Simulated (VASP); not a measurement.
A run of VASP 6.6.1 is set up as follows.

Contents of POSCAR:

```
PbS
1.0
    4.0896977911      0.0000000000      0.0000000000
   -2.0448488956      3.5417821809      0.0000000000
    0.0000000000      0.0000000000      3.7881670000
Pb S
1 1
Direct
    0.0000000000      0.0000000000      0.0000000000
    0.6666666667      0.3333333333      0.5000000000
```

The input INCAR.step1:

```
  ALGO = Normal
  EDIFF = 1E-8
  ENCUT = 500
  GGA = PS
  ISMEAR = 0
  LASPH = T
  LCHARG = F
  LREAL = F
  LWAVE = T
  NELM = 60
  PREC = Accurate
  SIGMA = 0.01
```

Contents of INCAR.step2:

```
  ALGO = Exact
  EDIFF = 1E-8
  ENCUT = 500
  GGA = PS
  ISMEAR = 0
  ISTART = 1
  LASPH = T
  LCHARG = F
  LOPTICS = T
  LREAL = F
  LWAVE = T
  NBANDS = 111
  NELM = 1
  PREC = Accurate
  SIGMA = 0.01
```

The input INCAR.step3:

```
  ALGO = EVGW0
  EDIFF = 1E-8
  ENCUT = 500
  ENCUTGW = 80.0
  GGA = PS
  ISMEAR = 0
  ISTART = 1
  LASPH = T
  LCHARG = F
  LREAL = F
  LWAVE = F
  NBANDS = 111
  NBANDSGW = 19
  NELMGW = 1
  NOMEGA = 48
  PREC = Accurate
  PRECFOCK = Fast
  SIGMA = 0.01
```

Contents of KPOINTS:

```
k-points
0
Gamma
  3 3 3
```

Potentials or basis: VASP PAW PBE potentials, release 64 (Pb_d_GW, S_GW).

The run is started by

```console
$ cat potpaw_PBE.64/Pb_d_GW/POTCAR potpaw_PBE.64/S_GW/POTCAR > POTCAR
$ cp INCAR.step1 INCAR
$ mpirun -np 1 vasp_std > vasp.out
$ cp INCAR.step2 INCAR
$ mpirun -np 1 vasp_std > vasp.out
$ cp INCAR.step3 INCAR
$ mpirun -np 1 vasp_std > vasp.out
```

(1) Estimate the quasiparticle gap.

(2) Predict the least direct quasiparticle gap.

(3) What does it give for the band gap on the k mesh, mean-field level?

## Answers

(1) 1.47 eV.

(2) 2.68 eV.

(3) 0.61 eV, indirect (least direct gap 1.66 eV).

Caveat: the k points lie up to 0.59 Å⁻¹ apart; screening cutoff and mesh are small and nothing is extrapolated, so the quasiparticle values aren't converged; spin-orbit coupling is left out, which moves the levels of the heavy elements.

Timing: the VASP run behind this (2 atoms in its input) took 84 s on one MPI rank of Intel Xeon 6975P-C (Granite Rapids). The host was shared with other jobs.

Follow-up:

The output of the VASP run above holds a warning:

```
Automatic setting of frequency mesh for GW failed. Frequency mesh
properly not suitable for determining QP energies. Consider
increasing number of kpoints.
```

The frequency grid, with NOMEGA = 48 and OMEGAMAX left to VASP, is too coarse for a Kohn–Sham gap of 0.61 eV. The warning speaks of k-points, but it appears when OMEGAMAX/NOMEGA is more than about half the Kohn–Sham gap, and a denser frequency grid ends it on the same k mesh.

So the calculation was run again with these lines in the INCAR, all else as before:

```
NOMEGA = 112
OMEGAMAX = 30
```

The warning no longer appears. A third run, with NOMEGA = 208, tests whether that is enough.

|  | first run | second run | third run |
| --- | --- | --- | --- |
| quasiparticle gap (eV) | 1.47 | 0.80 | 0.78 |
| least direct quasiparticle gap (eV) | 2.68 | 1.93 | 1.92 |

The coarse grid made the gap 0.67 eV wider than the second run's. Refining further moves it by only 0.02 eV, so about 0.78 eV is the value to keep from these settings. The k mesh, the bands and the response cutoff are unchanged, so this says nothing about their convergence.

All runs used VASP 6.6.1, the later ones in a build with local bug fixes that don't change this comparison. The second took 75 s on one core of an Intel Xeon 6975P-C, on a shared host.
